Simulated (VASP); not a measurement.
# SrHfO3: excitons from the Bethe-Salpeter equation, part 4 of 5

Aim: the optical spectrum of SrHfO3 with the electron-hole interaction. The cell has space group Pm-3m. The start is a cell from a database of measured crystal structures.

VASP 6.6.1, plane waves and PAW; the level of theory is named at each step.

So far. Step 3 (Ground state): The cell has a gap of 3.62 eV on mesh and path and a pressure of -7.9 GPa, which holds the misfit of the given cell and coordinates with this functional, and any error of cutoff, mesh and data sets. Spin-orbit coupling is left out, which can shift or reorder these edges. Step 4 (Empty bands): WAVECAR now holds 160 bands for 40 electrons.

## 5. evGW0 (continued)

Level of this step: evGW0 on LDA; plane waves and PAW (Hf_sv_GW, Sr_sv_GW, O_GW) (VASP).

From OUTCAR (step 5):

```text
   k-points           NKPTS =     20   k-points in BZ     NKDIM =    216   number of bands    NBANDS=    160

   NELECT =      40.0000    total number of electrons

 E-fermi :   5.8675

 QP shifts <psi_nk| G(iteration)W_0 |psi_nk>: iteration 1
 for sc-GW calculations column KS-energies equals QP-energies in previous step
 and V_xc(KS)=  KS-energies - (<T + V_ion + V_H > + <T+V_H+V_ion>^1  + <V_x>^1)
 k-point   1 :       0.0000    0.0000    0.0000
  band No.  KS-energies  QP-energies   sigma(KS)   V_xc(KS)     V^pw_x(r,r')   Z            occupation Imag(sigma)
    ...
     17       3.0619       2.4817     -19.2733     -18.5009     -23.6105       0.7511       2.0000       0.3531
     18       3.8253       3.3266     -20.8444     -20.1933     -25.3150       0.7661       2.0000       0.3160
     19       3.8253       3.3266     -20.8444     -20.1933     -25.3150       0.7661       2.0000       0.3160
     20       3.8253       3.3266     -20.8444     -20.1933     -25.3150       0.7661       2.0000       0.3160
     21       7.6775       9.1281     -11.0842     -12.8424      -7.1243       0.8251       0.0000      -0.2196
     22       7.6775       9.1281     -11.0842     -12.8424      -7.1243       0.8251       0.0000      -0.2196
     23       7.6775       9.1281     -11.0842     -12.8424      -7.1243       0.8251       0.0000      -0.2196
     24       8.5419       9.6369      -9.9228     -11.2375      -6.1328       0.8330       0.0000      -0.2061
    ...

 k-point   2 :       0.1667    0.0000    0.0000
  band No.  KS-energies  QP-energies   sigma(KS)   V_xc(KS)     V^pw_x(r,r')   Z            occupation Imag(sigma)
    ...
     17       2.8674       2.2688     -18.7754     -17.9797     -23.0343       0.7523       2.0000       0.3586
     18       3.0097       2.4480     -19.6684     -18.9272     -24.0226       0.7579       2.0000       0.3445
     19       3.7422       3.2345     -20.7624     -20.0989     -25.2275       0.7651       2.0000       0.3173
     20       3.7422       3.2345     -20.7624     -20.0989     -25.2275       0.7651       2.0000       0.3173
     21       7.7944       9.2568     -11.1661     -12.9405      -7.1757       0.8241       0.0000      -0.2228
     22       8.3385       9.8368     -11.8535     -13.6859      -7.9780       0.8176       0.0000      -0.2272
     23       8.3385       9.8368     -11.8535     -13.6859      -7.9780       0.8176       0.0000      -0.2272
     24       9.1119      10.2980     -10.4218     -11.8566      -6.6861       0.8267       0.0000      -0.2121
    ...

 QP shifts <psi_nk| G(iteration)W_0 |psi_nk>: iteration 2
 k-point   1 :       0.0000    0.0000    0.0000
  band No. old QP-enery  QP-energies   sigma(KS)   T+V_ion+V_H  V^pw_x(r,r')   Z            occupation Imag(sigma)
    ...
     17       2.4817       2.3676     -19.2322      21.5627     -23.6105       0.7542       2.0000       0.3562
     18       3.3266       3.2143     -20.8382      24.0187     -25.3150       0.7688       2.0000       0.3142
     19       3.3266       3.2143     -20.8382      24.0187     -25.3150       0.7688       2.0000       0.3142
     20       3.3266       3.2143     -20.8382      24.0187     -25.3150       0.7688       2.0000       0.3142
     21       9.1281       9.3278     -11.1503      20.5199      -7.1243       0.8270       0.0000      -0.2217
     22       9.1281       9.3278     -11.1503      20.5199      -7.1243       0.8270       0.0000      -0.2217
     23       9.1281       9.3278     -11.1503      20.5199      -7.1243       0.8270       0.0000      -0.2217
     24       9.6369       9.7975      -9.9505      19.7793      -6.1328       0.8371       0.0000      -0.2039
    ...

 QP shifts <psi_nk| G(iteration)W_0 |psi_nk>: iteration 3
 k-point   1 :       0.0000    0.0000    0.0000
  band No. old QP-enery  QP-energies   sigma(KS)   T+V_ion+V_H  V^pw_x(r,r')   Z            occupation Imag(sigma)
    ...
     17       2.3676       2.3434     -19.2272      21.5627     -23.6105       0.7547       2.0000       0.3565
     18       3.2143       3.1890     -20.8372      24.0187     -25.3150       0.7692       2.0000       0.3140
     19       3.2143       3.1890     -20.8372      24.0187     -25.3150       0.7692       2.0000       0.3140
     20       3.2143       3.1890     -20.8372      24.0187     -25.3150       0.7692       2.0000       0.3140
     21       9.3278       9.3544     -11.1600      20.5199      -7.1243       0.8282       0.0000      -0.2219
     22       9.3278       9.3544     -11.1600      20.5199      -7.1243       0.8282       0.0000      -0.2219
     23       9.3278       9.3544     -11.1600      20.5199      -7.1243       0.8282       0.0000      -0.2219
     24       9.7975       9.8181      -9.9572      19.7793      -6.1328       0.8378       0.0000      -0.2038
    ...

 QP shifts <psi_nk| G(iteration)W_0 |psi_nk>: iteration 4
 k-point   1 :       0.0000    0.0000    0.0000
  band No. old QP-enery  QP-energies   sigma(KS)   T+V_ion+V_H  V^pw_x(r,r')   Z            occupation Imag(sigma)
    ...
     17       2.3434       2.3379     -19.2265      21.5627     -23.6105       0.7548       2.0000       0.3566
     18       3.1890       3.1833     -20.8371      24.0187     -25.3150       0.7692       2.0000       0.3140
     19       3.1890       3.1833     -20.8371      24.0187     -25.3150       0.7692       2.0000       0.3140
     20       3.1890       3.1833     -20.8371      24.0187     -25.3150       0.7692       2.0000       0.3140
     21       9.3544       9.3576     -11.1616      20.5199      -7.1243       0.8282       0.0000      -0.2219
     22       9.3544       9.3576     -11.1616      20.5199      -7.1243       0.8282       0.0000      -0.2219
     23       9.3544       9.3576     -11.1616      20.5199      -7.1243       0.8282       0.0000      -0.2219
     24       9.8181       9.8205      -9.9584      19.7793      -6.1328       0.8378       0.0000      -0.2038
    ...

[... 7 parts as in an earlier step ...]

[... 29 further parts left out ...]
```

Numbers from this step:

```yaml
quasiparticle_gap_on_the_mesh: 5.862 eV
smallest_direct_quasiparticle_gap_on_the_mesh: 6.174 eV
gap_of_the_starting_orbitals_on_the_mesh: 3.620 eV
```

QP gap by iteration, by row:

| iteration | gap (eV) | direct gap (eV) |
| --- | --- | --- |
| 1 | 5.51 | 5.801 |
| 2 | 5.806 | 6.114 |
| 3 | 5.854 | 6.165 |
| 4 | 5.862 | 6.174 |

GW takes the gap from 3.620 to 5.862 eV. The last pass still moved it by +8 meV. Spin-orbit coupling is left out. The value holds for 160 bands, ENCUTGW = 100 eV and this mesh, and isn't shown to be converged in them.

## 6. BSE, Tamm-Dancoff

This step: BSE on evGW0 on LDA; plane waves and PAW (Hf_sv_GW, Sr_sv_GW, O_GW) (VASP 6.6.1).

The Bethe-Salpeter equation adds the screened attraction of electron and hole to the quasiparticle pairs; ANTIRES = 0 leaves out the coupling to antiresonant pairs.

INCAR

```
SYSTEM = SrHfO3
PREC = Accurate
ENCUT = 440
ISMEAR = 0
SIGMA = 0.01
LREAL = .FALSE.
GGA = CA
NBANDS = 160
LASPH = .TRUE.
ALGO = BSE
NBANDSO = 6
NBANDSV = 4
OMEGAMAX = 25
NEDOS = 1000
CSHIFT = 0.1
PRECFOCK = Fast
LWAVE = .FALSE.
LCHARG = .FALSE.
ENCUTGW = 100
ANTIRES = 0
```

POSCAR

```
SrHfO3
1.0
    4.1138000000      0.0000000000      0.0000000000
    0.0000000000      4.1138000000      0.0000000000
    0.0000000000      0.0000000000      4.1138000000
Hf Sr O
1 1 3
Direct
    0.0000000000      0.0000000000      0.0000000000
    0.5000000000      0.5000000000      0.5000000000
    0.5000000000      0.0000000000      0.0000000000
    0.0000000000      0.5000000000      0.0000000000
    0.0000000000      0.0000000000      0.5000000000
```

KPOINTS

```
Automatic mesh
0
Gamma
6 6 6
0 0 0
```

Potentials, in the order of the species: Hf_sv_GW, Sr_sv_GW and O_GW (LDA family, release 64).

Run with:

```console
> mpirun -np 8 vasp_std
```

What it wrote:

```text
[banner, memory and clock lines left out]
running    8 mpi-ranks, on    1 nodes
 distrk:  each k-point on    8 cores,    1 groups
 distr:  one band on    1 cores,    8 groups

 POSCAR found type information on POSCAR HfSrO
 POSCAR found :  3 types and       5 ions
|                                                                             |
|           W    W    AA    RRRRR   N    N  II  N    N   GGGG   !!!           |
|           W    W   A  A   R    R  NN   N  II  NN   N  G    G  !!!           |
|           W    W  A    A  R    R  N N  N  II  N N  N  G       !!!           |
|           W WW W  AAAAAA  RRRRR   N  N N  II  N  N N  G  GGG   !            |
|           WW  WW  A    A  R   R   N   NN  II  N   NN  G    G                |
|           W    W  A    A  R    R  N    N  II  N    N   GGGG   !!!           |
|                                                                             |
|     For optimal performance we recommend to set                             |
|       NCORE = 2 up to number-of-cores-per-socket                            |
|     NCORE specifies how many cores store one orbital (NPAR=cpu/NCORE).      |
|     This setting can greatly improve the performance of VASP for DFT.       |
|     The default, NCORE=1 might be grossly inefficient on modern             |
|     multi-core architectures or massively parallel machines. Do your [...]  |
|     Unfortunately you need to use the default for GW and RPA                |
|     calculations (for HF NCORE is supported but not extensively tested      |
|     yet).                                                                   |
|                                                                             |

|                                                                             |
|           W    W    AA    RRRRR   N    N  II  N    N   GGGG   !!!           |
|           W    W   A  A   R    R  NN   N  II  NN   N  G    G  !!!           |
|           W    W  A    A  R    R  N N  N  II  N N  N  G       !!!           |
|           W WW W  AAAAAA  RRRRR   N  N N  II  N  N N  G  GGG   !            |
|           WW  WW  A    A  R   R   N   NN  II  N   NN  G    G                |
|           W    W  A    A  R    R  N    N  II  N    N   GGGG   !!!           |
|                                                                             |
|     The default for ENCUTGWSOFT is different in this version of VASP.       |
|     please manually set ENCUTGWSOFT =100 in the INCAR file.                 |
|                                                                             |

 LDA part: xc-table for (Slater(with rela. corr.)+CA(PZ))
 , standard interpolation
 found WAVECAR, reading the header
 POSCAR, INCAR and KPOINTS ok, starting setup
[... 10 lines left out ...]
 E-fermi :   6.4267

 the WAVEDER file was read successfully
 responsefunction array rank=     176

 min. memory requirement per mpi rank    343.1 MB, per node   2745.1 MB

 Doing            0  frequencies on each core in blocks of            0
 Found all WFULLXXXX.tmp files
 reading now WFULL0001.tmp
 reading now WFULL0002.tmp
 reading now WFULL0003.tmp
 reading now WFULL0004.tmp
 reading now WFULL0005.tmp
 reading now WFULL0006.tmp
 reading now WFULL0007.tmp
 reading now WFULL0008.tmp
 reading now WFULL0009.tmp
 reading now WFULL0010.tmp
 reading now WFULL0011.tmp
 reading now WFULL0012.tmp
 reading now WFULL0013.tmp
 reading now WFULL0014.tmp
 reading now WFULL0015.tmp
 reading now WFULL0016.tmp
 reading now WFULL0017.tmp
 reading now WFULL0018.tmp
 reading now WFULL0019.tmp
 reading now WFULL0020.tmp
 parallelization over k-points
 Using distributed matrix
 Using distributed eigensolver
 allocating two-electron 4 orbital integral table    6    4    6    4
 BSE setting up matrix
 available memory per node:     79.74 GB, setting MAXMEM to     81649
 Calculate matrix elements of the BSE Hamiltonian:
 Workload is divided into blocks of two-electron 4 orbital integrals computed in
  parallel.
 Each block/integral has dimensions  of (   6,   4,   6,   4) orbitals
 Total number of blocks/integrals:                23436
 Number of spins:                                     1
 Number of kpoints:                                 216
 Spin channel:                                        1
  Number of blocks of unoccupied bands:               1
  Number of blocks of occupied bands:                 1
 Number of rows/columns of blocks:                  216

                                                        Time (sec)
               Integrals                 Ranks       Real         CPU
  [         1 -       1728/     23436]     8         4.04        0.00
  [      1729 -       3456/     23436]     8         8.09        0.00
  [      3457 -       5184/     23436]     8        12.52        0.00
  [      5185 -       6912/     23436]     8        16.78        0.00
  [      6913 -       8640/     23436]     8        20.82        0.00
  [      8641 -      10368/     23436]     8        24.86        0.00
  [     10369 -      12096/     23436]     8        29.07        0.00
  [     12097 -      13824/     23436]     8        33.53        0.00
  [     13825 -      15552/     23436]     8        37.79        0.00
  [     15553 -      17280/     23436]     8        42.05        0.00
  [     17281 -      19008/     23436]     8        46.54        0.00
  [     19009 -      20736/     23436]     8        50.60        0.00
  [     20737 -      22464/     23436]     8        54.68        0.00
  [     22465 -      23328/     23436]     8        56.92        0.00
  [     23329 -      23436/     23436]     8        57.42        0.00

 BSE redistributing all elements
 BSE diagonalizing matrix PDSYEVX_ZHEEVX_DESC
 BSE calculating oscillator strength
```

Wall time 95 s (8 MPI ranks of AMD EPYC 7R43, shared host); peak memory 4.7 GiB; 13 min of CPU time.

Parts of OUTCAR (step 6):

```text
   NELECT =      40.0000    total number of electrons

 E-fermi :   6.4267

[... 8 parts as in an earlier step ...]

[... 2 further parts left out ...]
```

This step gave:

```
lowest excitation                     : 5.732 eV
direct gap less the lowest excitation : 0.4427 eV
```

The imaginary dielectric function, xx has structure finer than the step of the table below, so its rows give means over 1 eV, whole bins alone (the curve runs from 0 to 25 eV). Peaks (eV: height): 6.6: 4.25, 7.3: 9.16, 7.9: 6.52, 8.3: 7.51.

From 6 filled and 4 empty bands alone, without any pair above OMEGAMAX = 25 eV, so strength is missing wherever others contribute; lines are broadened by CSHIFT, which also makes the tail under the first line. The imaginary dielectric function, xx by photon energy; means over each step:

| photon energy (eV) | imaginary dielectric function, xx |
| --- | --- |
| 1 | 0.00564 |
| 2 | 0.0128 |
| 3 | 0.0244 |
| 4 | 0.0493 |
| 5 | 0.164 |
| 6 | 1.97 |
| 7 | 5.92 |
| 8 | 5.62 |
| 9 | 1.82 |
| 10 | 0.926 |
| 11 | 0.422 |
| 12 | 0.364 |
| 13 | 0.0830 |
| 14 | 0.0307 |
| 15 | 0.0123 |
| 16 | 0.00850 |
| 17 | 0.00636 |
| 18 | 0.00494 |
| 19 | 0.00396 |
| 20 | 0.00321 |
| 21 | 0.00267 |
| 22 | 0.00224 |
| 23 | 0.00190 |
| 24 | 0.00162 |

Some of the lowest 40 states alone, with states under 2.5 meV apart joined, scaled to the strongest line shown. Exciton lines, with heights relative to the strongest:

| position (eV) | lines merged | oscillator strength |
| --- | --- | --- |
| 5.733 | 6 | 60 |
| 5.765 | 3 | 0.0 |
| 5.986 | 6 | 57 |
| 6.020 | 6 | 0.0 |
| 6.237 | 3 | 31 |
| 6.364 | 3 | 0.0 |
| 6.369 | 3 | 100 |
| 6.447 | 6 | 0.0 |
| 6.483 | 2 | 0.0 |
| 6.488 | 1 | 0.0 |

The lowest excitation lies at 5.732 eV, -443 meV against the direct gap of these orbitals. No second mesh in this session tests these energies, peaks and heights.

## 7. Triplet excitons

This step: BSE on evGW0 on LDA, triplet excitons; plane waves and PAW (Hf_sv_GW, Sr_sv_GW, O_GW) (VASP 6.6.1).

Without the local-field term (LHARTREE = .FALSE.), which is the exchange between electron and hole, the same equation gives the triplet excitons, which light can't excite.

INCAR, as its differences from that of step 6:

```diff
@@ -20 +20,2 @@
 ANTIRES = 0
+LHARTREE = .FALSE.
```

POSCAR is that of step 6.

KPOINTS is that of step 6.

Run with:

```console
> mpirun -np 8 vasp_std
```

What it wrote:

```text
[banner, memory and clock lines left out]
 LDA part: xc-table for (Slater(with rela. corr.)+CA(PZ))
 , standard interpolation
 found WAVECAR, reading the header
 POSCAR, INCAR and KPOINTS ok, starting setup
 FFT: planning ... GRIDC
 FFT: planning ... GRID_SOFT
 FFT: planning ... GRID
 reading WAVECAR
 the WAVECAR file was read successfully
 initial charge from wavefunction
 available memory per node:     80.22 GB, setting MAXMEM to     82145

 Doing            0  frequencies on each core in blocks of            0
 Found all WFULLXXXX.tmp files
 reading now WFULL0001.tmp
 reading now WFULL0002.tmp
 reading now WFULL0003.tmp
 reading now WFULL0004.tmp
 reading now WFULL0005.tmp
 reading now WFULL0006.tmp
 reading now WFULL0007.tmp
 reading now WFULL0008.tmp
 reading now WFULL0009.tmp
 reading now WFULL0010.tmp
 reading now WFULL0011.tmp
 reading now WFULL0012.tmp
 reading now WFULL0013.tmp
 reading now WFULL0014.tmp
 reading now WFULL0015.tmp
 reading now WFULL0016.tmp
 reading now WFULL0017.tmp
 reading now WFULL0018.tmp
 reading now WFULL0019.tmp
 reading now WFULL0020.tmp
 parallelization over k-points
 Using distributed matrix
 Using distributed eigensolver
 allocating two-electron 4 orbital integral table    6    4    6    4
 BSE setting up matrix
 available memory per node:     79.87 GB, setting MAXMEM to     81791
 Calculate matrix elements of the BSE Hamiltonian:
 Workload is divided into blocks of two-electron 4 orbital integrals computed in
  parallel.
 Each block/integral has dimensions  of (   6,   4,   6,   4) orbitals
 Total number of blocks/integrals:                23436
 Number of spins:                                     1
 Number of kpoints:                                 216
 Spin channel:                                        1
  Number of blocks of unoccupied bands:               1
  Number of blocks of occupied bands:                 1
 Number of rows/columns of blocks:                  216

                                                        Time (sec)
               Integrals                 Ranks       Real         CPU
  [         1 -       1728/     23436]     8         2.14        0.00
  [      1729 -       3456/     23436]     8         4.19        0.00
  [      3457 -       5184/     23436]     8         6.28        0.00
  [      5185 -       6912/     23436]     8         8.58        0.00
  [      6913 -       8640/     23436]     8        10.88        0.00
  [      8641 -      10368/     23436]     8        13.22        0.00
  [     10369 -      12096/     23436]     8        15.20        0.00
  [     12097 -      13824/     23436]     8        17.25        0.00
  [     13825 -      15552/     23436]     8        19.32        0.00
  [     15553 -      17280/     23436]     8        21.36        0.00
  [     17281 -      19008/     23436]     8        23.48        0.00
  [     19009 -      20736/     23436]     8        25.57        0.00
  [     20737 -      22464/     23436]     8        27.57        0.00
  [     22465 -      23328/     23436]     8        28.60        0.00
  [     23329 -      23436/     23436]     8        28.85        0.00

[... 7 parts as in an earlier step ...]
```

The job ended after 70 s (8 MPI ranks; peak memory 4.7 GiB; 9.1 min of CPU time).

Parts of OUTCAR (step 7):

```text
   NELECT =      40.0000    total number of electrons

 E-fermi :   6.4267

[... 8 parts as in an earlier step ...]

[... 2 further parts left out ...]
```

This step gave:

```yaml
lowest_excitation: 5.725 eV
direct_gap_less_the_lowest_excitation: 0.4491 eV
```

The lowest excitation lies at 5.725 eV, -6 meV against the Tamm-Dancoff singlet.

## Correction: the frequency grid was too coarse

One setting of the evGW0 run needs a second look, although the log doesn't warn of it: the frequency grid. The input set NOMEGA = 48 and nothing else about the grid, which reaches 261 eV with a spacing of 1.42 eV near 10 eV. A coarse grid also brings a wide broadening, because the default CSHIFT goes as OMEGAMAX/NOMEGA, and that shifts the quasiparticle levels.

The rerun takes more frequencies, sets the end of the grid's dense part (OMEGAMAX), and fixes CSHIFT so that grid and broadening can be tested one at a time. After a fresh ground state and empty bands, the GW step runs with these changes:

```diff
-NOMEGA = 48
+NOMEGA = 384
+MAXMEM = 1400
+OMEGAMAX = 30
+CSHIFT = 0.2
```

MAXMEM only caps each rank's memory. All runs of the test:

| run | NOMEGA | OMEGAMAX (eV) | CSHIFT (eV) | spacing near 10 eV (eV) | gap (eV) | wall time |
| --- | --- | --- | --- | --- | --- | --- |
| first run | 48 | default | default | 1.42 | 5.862 | 54 min |
| the same again | 48 | default | default | 1.42 | 5.862 | 18 min |
| test | 192 | 30 | 0.4 | 0.30 | 5.741 | 20 min |
| test | 192 | 30 | 0.2 | 0.30 | 5.723 | 20 min |
| rerun | 384 | 30 | 0.2 | 0.15 | 5.719 | 23 min |

Doubling the grid from 192 to 384 points moves the gap by 4 meV. Halving the broadening from 0.4 to 0.2 eV moves it by 18 meV. That leaves about 0.02 eV of doubt from the frequency integration. The first run was on 8 MPI ranks of AMD EPYC 7R43 (Zen 3), shared host. The new runs used another build of VASP 6.6.1, on 32 MPI ranks of AMD EPYC (Zen 4) in a virtual machine, shared host.

The Bethe-Salpeter steps read the quasiparticle levels and the screening, so they were run again on the new ones:

| step | lowest excitation, first (eV) | rerun (eV) | below the direct gap, first (eV) | below it, rerun (eV) | wall time |
| --- | --- | --- | --- | --- | --- |
| BSE, Tamm-Dancoff | 5.732 | 5.591 | 0.443 | 0.437 | 95 s → 27 s |
| triplet excitons | 5.725 | 5.585 | 0.449 | 0.443 | 70 s → 21 s |
| BSE, full coupling | 5.732 | 5.591 | 0.443 | 0.437 | 3.4 min → 53 s |

The quasiparticle gap on this mesh is 5.72 eV, not 5.86 eV: the first grid put it 0.14 eV (2 %) too high. The GW correction to the starting gap is +2.10 eV in place of +2.24 eV. The smallest direct gap goes from 6.17 to 6.03 eV. Any other number above that rests on the quasiparticle levels is still that of the coarse grid. The reruns keep the bands, response cutoff and k mesh of the first, so they say nothing about convergence in those.

(Part 4 of 5 ends here.)

[Lines on the potential files, build, host, timing and source positions are cut from VASP's logs without a mark.]

[Logs are printed without paths, hosts, clocks, repeated set-up lines and the standing remarks that a program may print on its own settings, such as how far it seeks lower states.]

[Hosts, paths, dates, database ids (printed as entryN), source tags and the programs' standing remarks are cut or masked in the printed files.]

[Pressures printed for these runs are not shown converged in the cutoff: they can be off by several GPa and have the wrong sign.]

[In band tables of VASP the shares of atoms and orbitals are scaled to a sum of 1 inside the atoms' spheres.]
